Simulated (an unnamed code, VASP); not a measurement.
# Cu2O (Cuprite) in two plane-wave programs

One calculation is typed for both programs; each brings its own data sets. How far apart do they land? The cell is taken from a series of runs on this material, whose earlier steps may have relaxed, scaled, displaced or heated it; both programs get it as it stands.

Program: the unnamed code. Level of theory: plane waves, with VASP 6.6.1 beside it; LDA. Results are calculated unless marked as measured.

### Step 1. Set-up

It takes space group Pn-3m (No. 224, cubic). Conventional cell: a = 4.109 Å, b = 4.109 Å, c = 4.109 Å, α = 90.00°, β = 90.00°, γ = 90.00°. O has 4 Cu at 1.78 Å nearest. Nearest to Cu lie 2 O at 1.78 Å. Farther neighbours and most contacts between anions are not listed.

### Step 2. VASP: zone-centre phonons, LDA

Second derivatives magnify differences that forces hide, and they need a tight electronic threshold.

Lines of VASP's logs that name or quote its potential files are left out.

INCAR

```
SYSTEM = Cu2O
PREC = Accurate
ENCUT = 600
EDIFF = 1E-08
NELM = 120
ISMEAR = 0
SIGMA = 0.01
LREAL = .FALSE.
ALGO = Normal
GGA = CA
NBANDS = 34
LASPH = .TRUE.
LORBIT = 11
LWAVE = .FALSE.
LCHARG = .FALSE.
ISIF = 2
IBRION = 8
LEPSILON = .TRUE.
GGA_COMPAT = .FALSE.
EFERMI = MIDGAP
KPAR = 2
```

POSCAR

```
Cu2O
1.0
    4.1085071577      0.0000000000      0.0000000000
    0.0000000000      4.1085071577      0.0000000000
    0.0000000000      0.0000000000      4.1085071577
O Cu
2 4
Direct
    0.0000000000      0.0000000000      0.0000000000
    0.5000000000      0.5000000000      0.5000000000
    0.2500000000      0.2500000000      0.2500000000
    0.2500000000      0.7500000000      0.7500000000
    0.7500000000      0.7500000000      0.2500000000
    0.7500000000      0.2500000000      0.7500000000
```

KPOINTS

```
Automatic mesh
0
Gamma
8 8 8
0 0 0
```

PAW data sets: O and Cu (LDA family, release 64).

On the command line:

```sh
$ mpirun -np 2 vasp_std
```

Numbers of over 12 decimals in the logs are rounded to 6 here.

Log:

```text
[banner, memory and clock lines left out]
running    2 mpi-ranks, on    1 nodes
 distrk:  each k-point on    1 cores,    2 groups
 distr:  one band on    1 cores,    1 groups

 POSCAR found type information on POSCAR O Cu
 POSCAR found :  2 types and       6 ions
 LDA part: xc-table for (Slater(with rela. corr.)+CA(PZ))
 , standard interpolation
 POSCAR, INCAR and KPOINTS ok, starting setup
 FFT: planning ... GRIDC
 FFT: planning ... GRID_SOFT
 FFT: planning ... GRID
 WAVECAR not read
 entering main loop
       N       E                     dE             d eps       ncg     rms          rms(c)
DAV:   1     0.564590219561E+03    0.56459E+03   -0.27895E+04  2380   0.305E+03
DAV:   2     0.637964893588E+02   -0.50079E+03   -0.48472E+03  2386   0.519E+02
DAV:   3    -0.320390972904E+02   -0.95836E+02   -0.92341E+02  3222   0.253E+02
DAV:   4    -0.388604767717E+02   -0.68214E+01   -0.67140E+01  3616   0.732E+01
DAV:   5    -0.389521814048E+02   -0.91705E-01   -0.91370E-01  3450   0.107E+01    0.192E+01
DAV:   6    -0.356725429352E+02    0.32796E+01   -0.63286E+01  3160   0.161E+02    0.119E+01
DAV:   7    -0.325039103899E+02    0.31686E+01   -0.15695E+01  3110   0.978E+01    0.317E+00
DAV:   8    -0.325639708044E+02   -0.60060E-01   -0.16418E+00  3358   0.873E+00    0.171E+00
DAV:   9    -0.325161957723E+02    0.47775E-01   -0.62983E-02  3462   0.406E+00    0.579E-01
DAV:  10    -0.325113556596E+02    0.48401E-02   -0.33657E-02  3230   0.305E+00    0.268E-01
DAV:  11    -0.325099954299E+02    0.13602E-02   -0.76514E-03  3914   0.108E+00    0.671E-02
DAV:  12    -0.325099313490E+02    0.64081E-04   -0.91781E-04  3360   0.324E-01    0.201E-02
DAV:  13    -0.325099409968E+02   -0.96478E-05   -0.13143E-04  3132   0.162E-01    0.114E-02
DAV:  14    -0.325099388474E+02    0.21494E-05   -0.14963E-05  3208   0.892E-02    0.337E-03
DAV:  15    -0.325099387292E+02    0.11818E-06   -0.99263E-07  3712   0.142E-02    0.180E-03
DAV:  16    -0.325099386911E+02    0.38171E-07   -0.22521E-07  3040   0.346E-03    0.426E-04
DAV:  17    -0.325099386891E+02    0.20009E-08   -0.16589E-08  1566   0.178E-03
   1 F= -.32509939E+02 E0= -.32509939E+02  d E =0.000000E+00
 Linear response reoptimize wavefunctions to high precision
DAV:   1    -0.325099386898E+02   -0.70486E-09   -0.20176E-08  2620   0.138E-03
DAV:   2    -0.325099386900E+02   -0.19281E-09   -0.99029E-10  1318   0.291E-04
DAV:   3    -0.325099386901E+02   -0.13551E-09   -0.23498E-10  1314   0.152E-04
 Linear response G [H, r] |phi>, progress :
  Direction:   1
       N       E                     dE             d eps       ncg     rms
RMM:   1    -0.157380309316E+03   -0.15738E+03   -0.64836E+02  3294   0.481E+02
RMM:   2    -0.153339884821E+03    0.40404E+01   -0.21040E+01  2969   0.918E+01
RMM:   3    -0.158653456664E+03   -0.53136E+01   -0.21613E+01  3679   0.352E+01
RMM:   4    -0.159290474226E+03   -0.63702E+00   -0.16433E+00  3608   0.731E+00
RMM:   5    -0.159332872869E+03   -0.42399E-01   -0.18601E-01  3775   0.224E+00
RMM:   6    -0.159337733896E+03   -0.48610E-02   -0.21713E-02  3891   0.610E-01
RMM:   7    -0.159338537689E+03   -0.80379E-03   -0.30963E-03  3835   0.196E-01
RMM:   8    -0.159338631050E+03   -0.93361E-04   -0.44688E-04  3903   0.733E-02
RMM:   9    -0.159338650077E+03   -0.19027E-04   -0.11761E-04  3904   0.340E-02
RMM:  10    -0.159338655140E+03   -0.50631E-05   -0.66477E-05  3869   0.201E-02
RMM:  11    -0.159338656120E+03   -0.98004E-06   -0.60766E-05  3760   0.162E-02
RMM:  12    -0.159338656858E+03   -0.73738E-06   -0.64653E-05  3391   0.156E-02
RMM:  13    -0.159338656447E+03    0.41084E-06   -0.59835E-05  3196   0.154E-02
RMM:  14    -0.159338656730E+03   -0.28344E-06   -0.62456E-05  3181   0.156E-02
 Linear response G [H, r] |phi>, progress :
  Direction:   2
       N       E                     dE             d eps       ncg     rms
RMM:   1    -0.157079248101E+03   -0.15708E+03   -0.64160E+02  3385   0.481E+02
RMM:   2    -0.156869309327E+03    0.20994E+00   -0.28568E+01  2945   0.886E+01
RMM:   3    -0.161118169095E+03   -0.42489E+01   -0.21026E+01  3723   0.348E+01
RMM:   4    -0.161755040684E+03   -0.63687E+00   -0.15722E+00  3560   0.743E+00
RMM:   5    -0.161796547590E+03   -0.41507E-01   -0.19978E-01  3793   0.248E+00
RMM:   6    -0.161801254071E+03   -0.47065E-02   -0.22691E-02  3906   0.654E-01
RMM:   7    -0.161802073065E+03   -0.81899E-03   -0.33220E-03  3881   0.212E-01
RMM:   8    -0.161802215949E+03   -0.14288E-03   -0.10332E-03  3978   0.799E-02
RMM:   9    -0.161802200355E+03    0.15595E-04   -0.26380E-04  4005   0.370E-02
RMM:  10    -0.161802240918E+03   -0.40563E-04   -0.55468E-04  3966   0.226E-02
RMM:  11    -0.161802190675E+03    0.50243E-04   -0.31413E-05  3886   0.177E-02
RMM:  12    -0.161802219035E+03   -0.28360E-04   -0.31043E-04  3556   0.170E-02
RMM:  13    -0.161802215412E+03    0.36229E-05   -0.27321E-04  3357   0.166E-02
RMM:  14    -0.161802212544E+03    0.28678E-05   -0.24420E-04  3349   0.168E-02
[...]
RMM:   5    -0.268135524848E+01   -0.96592E-02    0.81501E-03  3639   0.732E-01
RMM:   6    -0.268354530186E+01   -0.21901E-02   -0.57495E-04  3679   0.301E-01
RMM:   7    -0.268393574048E+01   -0.39044E-03   -0.43943E-04  3626   0.101E-01
RMM:   8    -0.268397765512E+01   -0.41915E-04   -0.43868E-05  3477   0.262E-02
[...]
RMM:   7    -0.209194726303E+01   -0.15403E-02   -0.49624E-04  6888   0.248E-01    0.114E-02
RMM:   8    -0.209236653931E+01   -0.41928E-03   -0.36079E-04  8049   0.112E-01    0.999E-03
RMM:   9    -0.209231435201E+01    0.52187E-04   -0.36017E-05  8063   0.305E-02    0.201E-03
RMM:  10    -0.209229890013E+01    0.15452E-04   -0.40447E-06  7980   0.956E-03    0.167E-03
RMM:  11    -0.209228887925E+01    0.10021E-04   -0.11465E-06  8323   0.330E-03    0.571E-04
RMM:  12    -0.209227653899E+01    0.12340E-04   -0.12465E-06  8300   0.191E-03    0.134E-04
RMM:  13    -0.209227926834E+01   -0.27293E-05   -0.57938E-07  8249   0.109E-03    0.482E-05
RMM:  14    -0.209228028948E+01   -0.10211E-05   -0.10022E-06  8321   0.102E-03    0.155E-05
RMM:  15    -0.209228063289E+01   -0.34341E-06   -0.10325E-06  5150   0.992E-04    0.459E-06
 change of polarisation eV/A/(eV/A) component  2 :    -0.386     4.080    -0.314
 dielectric tensor                  component  2 :    -1.008    11.647    -0.820
 Linear response to external field, progress :
  Direction:   3
       N       E                     dE             d eps       ncg     rms          rms(c)
RMM:   1    -0.963599266054E+00   -0.96360E+00   -0.56913E+00  5616   0.375E+01
RMM:   2    -0.185279482863E+01   -0.88920E+00    0.20341E+00  6348   0.739E+00    0.148E+00
RMM:   3    -0.201473445820E+01   -0.16194E+00    0.39273E-01  6590   0.382E+00    0.836E-01
RMM:   4    -0.208317161157E+01   -0.68437E-01   -0.23296E-02  7334   0.237E+00    0.936E-02
RMM:   5    -0.208832041900E+01   -0.51488E-02    0.20977E-03  7318   0.102E+00    0.653E-02
RMM:   6    -0.209039305429E+01   -0.20726E-02   -0.28783E-04  6955   0.501E-01    0.316E-02
RMM:   7    -0.209194502154E+01   -0.15520E-02   -0.50186E-04  6889   0.249E-01    0.113E-02
RMM:   8    -0.209236965747E+01   -0.42464E-03   -0.36195E-04  8025   0.112E-01    0.985E-03
RMM:   9    -0.209231737737E+01    0.52280E-04   -0.35728E-05  8074   0.303E-02    0.215E-03
RMM:  10    -0.209229905963E+01    0.18318E-04   -0.33626E-06  7984   0.949E-03    0.164E-03
RMM:  11    -0.209228868971E+01    0.10370E-04   -0.77830E-07  8324   0.331E-03    0.550E-04
RMM:  12    -0.209227651381E+01    0.12176E-04   -0.85335E-07  8294   0.190E-03    0.140E-04
RMM:  13    -0.209227952224E+01   -0.30084E-05   -0.49754E-07  8251   0.109E-03    0.461E-05
RMM:  14    -0.209228055394E+01   -0.10317E-05   -0.68301E-07  8395   0.103E-03    0.149E-05
RMM:  15    -0.209228078380E+01   -0.22986E-06   -0.71988E-07  5097   0.990E-04    0.462E-06
 change of polarisation eV/A/(eV/A) component  3 :    -0.313    -0.387     4.080
 dielectric tensor                  component  3 :    -0.817    -1.011    11.647
 Linear response DOF=           2
 Linear response progress:
  Degree of freedom:   1/  2
       N       E                     dE             d eps       ncg     rms          rms(c)
RMM:   1    -0.415012358488E+00   -0.41501E+00   -0.81682E-03 14526   0.564E+00
RMM:   2    -0.357512052773E+00    0.57500E-01   -0.32864E-02  8579   0.222E+00    0.153E-01
RMM:   3    -0.359908148817E+00   -0.23961E-02   -0.81677E-03 10661   0.579E-01    0.719E-02
RMM:   4    -0.360625609291E+00   -0.71746E-03   -0.96521E-04  9062   0.349E-01    0.878E-02
RMM:   5    -0.361213935295E+00   -0.58833E-03   -0.32616E-04  9030   0.207E-01    0.174E-02
RMM:   6    -0.361247331730E+00   -0.33396E-04   -0.11392E-04 11411   0.606E-02    0.683E-03
RMM:   7    -0.361203518080E+00    0.43814E-04   -0.47798E-06 10106   0.153E-02    0.392E-03
RMM:   8    -0.361214517391E+00   -0.10999E-04   -0.11349E-06 11369   0.676E-03    0.942E-04
RMM:   9    -0.361211638173E+00    0.28792E-05    0.14059E-08 10913   0.262E-03    0.272E-04
RMM:  10    -0.361209559060E+00    0.20791E-05    0.43674E-08 11105   0.128E-03    0.958E-05
RMM:  11    -0.361209335652E+00    0.22341E-06    0.31156E-07 10541   0.687E-04    0.667E-05
RMM:  12    -0.361210065702E+00   -0.73005E-06    0.20227E-07 11816   0.590E-04    0.297E-05
RMM:  13    -0.361210021094E+00    0.44608E-07    0.32820E-07 10979   0.469E-04    0.100E-05
RMM:  14    -0.361209981475E+00    0.39619E-07    0.25712E-07 12807   0.454E-04    0.283E-06
RMM:  15    -0.361209948878E+00    0.32597E-07    0.26811E-07 12704   0.443E-04    0.542E-07
RMM:  16    -0.361209949620E+00   -0.74204E-09    0.29120E-07 12062   0.439E-04    0.473E-07
RMM:  17    -0.361209948968E+00    0.65233E-09    0.28751E-07 10664   0.441E-04    0.859E-08
 first order change of Fermi-energy   0.17677E-03
 force on displaced ion       1 direction 1 : -23.423   0.000   0.000
 Born effective charge ion    1 direction 1 :  -1.826   0.000   0.000
 Linear response progress:
  Degree of freedom:   2/  2
       N       E                     dE             d eps       ncg     rms          rms(c)
RMM:   1    -0.250388841090E+00   -0.25039E+00   -0.40108E-01 15750   0.815E+00
RMM:   2    -0.243697556365E+00    0.66913E-02   -0.13173E-02 12781   0.154E+00    0.165E-01
RMM:   3    -0.244459532987E+00   -0.76198E-03   -0.42879E-03 15390   0.440E-01    0.106E-01
RMM:   4    -0.244782448280E+00   -0.32292E-03   -0.45623E-04 15341   0.153E-01    0.125E-02
RMM:   5    -0.244752505734E+00    0.29943E-04   -0.37522E-05 15785   0.327E-02    0.674E-03
RMM:   6    -0.244756289364E+00   -0.37836E-05   -0.15265E-06 13741   0.128E-02    0.253E-03
RMM:   7    -0.244756470916E+00   -0.18155E-06   -0.26894E-06 13585   0.872E-03    0.892E-04
RMM:   8    -0.244754000182E+00    0.24707E-05   -0.12542E-06 16270   0.345E-03    0.414E-04
RMM:   9    -0.244751800583E+00    0.21996E-05   -0.18753E-07 16013   0.102E-03    0.250E-04
RMM:  10    -0.244750018033E+00    0.17826E-05   -0.14700E-07 16697   0.471E-04    0.784E-05
RMM:  11    -0.244749870382E+00    0.14765E-06   -0.18914E-07 14736   0.419E-04    0.427E-05
RMM:  12    -0.244749803303E+00    0.67079E-07   -0.15131E-07 15597   0.350E-04    0.279E-05
RMM:  13    -0.244749714163E+00    0.89140E-07   -0.10864E-07 17764   0.341E-04    0.781E-06
RMM:  14    -0.244749690794E+00    0.23369E-07    0.47974E-08 18613   0.322E-04    0.368E-06
RMM:  15    -0.244749702202E+00   -0.11408E-07    0.19925E-08 19107   0.316E-04    0.115E-06
RMM:  16    -0.244749703610E+00   -0.14085E-08   -0.10474E-08 17929   0.312E-04    0.410E-07
 first order change of Fermi-energy   0.84851E-04
 force on displaced ion       3 direction 1 : -13.040 -11.650 -11.650
 Born effective charge ion    3 direction 1 :   0.906   0.340   0.340
 Born effective charges drift removed
 Linear response finished
```

### Going back: too coarse a k mesh for the dielectric tensor

The dielectric tensor of VASP's phonon run in step 2 comes from a 8×8×8 mesh. It converges far more slowly with the k mesh than the energy does, because the transitions with the least energy weigh most and often lie in a small part of the zone. VASP doesn't warn of that, so only denser meshes can show it.

The rerun has a denser mesh (without the modes, to save time). Changes to INCAR:

```diff
-IBRION = 8
-KPAR = 2
+KPAR = 4
```

KPOINTS:

```
Automatic mesh
0
Gamma
24 24 24
0 0 0
```

KPAR shares the k points among the ranks and VASP rounds the bands to 40 for these ranks. The runs side by side:

| run | k mesh | ε∞ xx |
| --- | --- | --- |
| first run | 8×8×8 | 11.647 |
| the same again | 8×8×8 | 11.647 |
| test | 12×12×12 | 10.709 |
| test | 16×16×16 | 10.475 |
| rerun | 24×24×24 | 10.383 |

The last step of the series changes these results by at most 0.093 in ε∞, which is about how well the rerun is converged in this setting. The first run was on 2 MPI ranks of AMD EPYC 7571, shared host. The new runs used another build of VASP 6.6.1, on 32 MPI ranks of AMD EPYC (Zen 3) in a virtual machine, shared host.

ε∞ xx goes from 11.647 to 10.383 (-10.8 %). The new values replace the first ones. The other numbers above are still those of the first settings.

[end of part 1 of 3]

[Lines on the potential files, build, host, timing and source positions are cut from VASP's logs without a mark.]

[Logs are printed without paths, hosts, clocks, repeated set-up lines and the standing remarks that a program may print on its own settings, such as how far it seeks lower states.]

[Hosts, paths, dates, database ids (printed as entryN), source tags and the programs' standing remarks are cut or masked in the printed files.]

[VASP runs that did not converge can be left out without a line of their own.]
